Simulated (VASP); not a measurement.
Runs of VASP 6.6.1 on CS3. The rows' cells differ; the cell of one of them follows. Symmetry: Im-3m, No. 229, cubic system. The conventional cell has a = 4.748 Å, b = 4.748 Å, c = 4.748 Å, α = 90.00°, β = 90.00°, γ = 90.00°. Around C (site symmetry m-3m) lie 6 S at 2.37 Å. Around S (site symmetry 4/mmm) lie 2 C at 2.37 Å and 4 S at 2.37 Å. The cell was built by a generator and needn't be a form met in nature.

```tsv
task	spin	cell	k mesh	cutoff (eV)	mesh quality	gap on the mesh (eV)	pressure (GPa)	moment (μB)	relaxed volume (Å³/atom)
single point	off	random cell by space group and Wyckoff sites (Im-3m, No. 229)	14 × 14 × 14	520	not flagged	none	-0.2	-	-
relaxation of cell and atoms	collinear, typed start	relaxed from: random cell by space group and Wyckoff sites (Im-3m, No. 229)	4 × 4 × 4	600	coarse	-	0.0	0.00	13.22
single point	off	random cell by space group and Wyckoff sites (Im-3m, No. 229)	6 × 6 × 6	520	not flagged	none	0.0	-	-
relaxation of cell and atoms	off	relaxed from: random cell by space group and Wyckoff sites (Im-3m, No. 229)	6 × 6 × 6	600	not flagged	none	-0.2	-	(a)
single point	collinear, typed start	random cell by space group and Wyckoff sites (Im-3m, No. 229)	4 × 4 × 4	520	coarse	none	-0.4	0.00	-
```

Alike in all rows: level PBE+D3(BJ); potentials or basis VASP PAW PBE potentials, release 64 (C, S); smearing gaussian 0.1 eV.

Task: Fill in the values left out.

Result: (a) 13.34.

Caveats: some runs use coarse meshes; pairwise dispersion overbinds metals, which lowers pressure and volume (some runs); the volume moved by over 15 % at a fixed basis, so the end points are rough (some runs); the bands computed are all filled at some k points, so no gap is given (some runs).

A gap of «none» marks a metal or a gap under the smearing width.

Wall time of the runs with 4 atoms in the input: PBE+D3(BJ) single point (3 runs), 6.3 to 29 s each; PBE+D3(BJ) cell relaxation (2 runs), 13 s to 1.7 min each. They ran on one MPI rank of Intel Xeon 6975P-C (Granite Rapids). Launch command: `mpirun -np 1 vasp_std > vasp.out`. Each time covers all that its run computed. The hosts were shared with other jobs, which can slow a run.

A closer look at the VASP input:

The output of one of the VASP runs behind these results (CS3, PBE+D3(BJ), 4×4×4 mesh) holds a warning:

```
Your highest band is occupied at some k-points! Unless you are
performing a calculation for an insulator or semiconductor, without
unoccupied bands, you have included TOO FEW BANDS!! Please increase
the parameter NBANDS in file INCAR to ensure that the highest band
is unoccupied at all k-points. It is always recommended to include
a few unoccupied bands to accelerate the convergence of
molecular-dynamics runs (even for insulators or semiconductors),
since the presence of unoccupied bands improves wavefunction
prediction and helps to suppress 'band-crossings'.
```

With 16 bands the highest one wasn't always empty. A run without an empty band can't tell whether further states should be occupied, and if they should, its results are off.

The run was repeated with this line in the INCAR, all else as before:

```
NBANDS = 23
```

The warning no longer appears.

|  | first run | second run |
| --- | --- | --- |
| relaxed volume per atom (Å³) | 13.22 | 13.22 |

Here the values hardly move, which could only be known by checking.

Both runs used VASP 6.6.1, the later one in a build with local bug fixes. The second took 223 s on one core of an Intel Xeon Platinum 8375C, on a shared host.
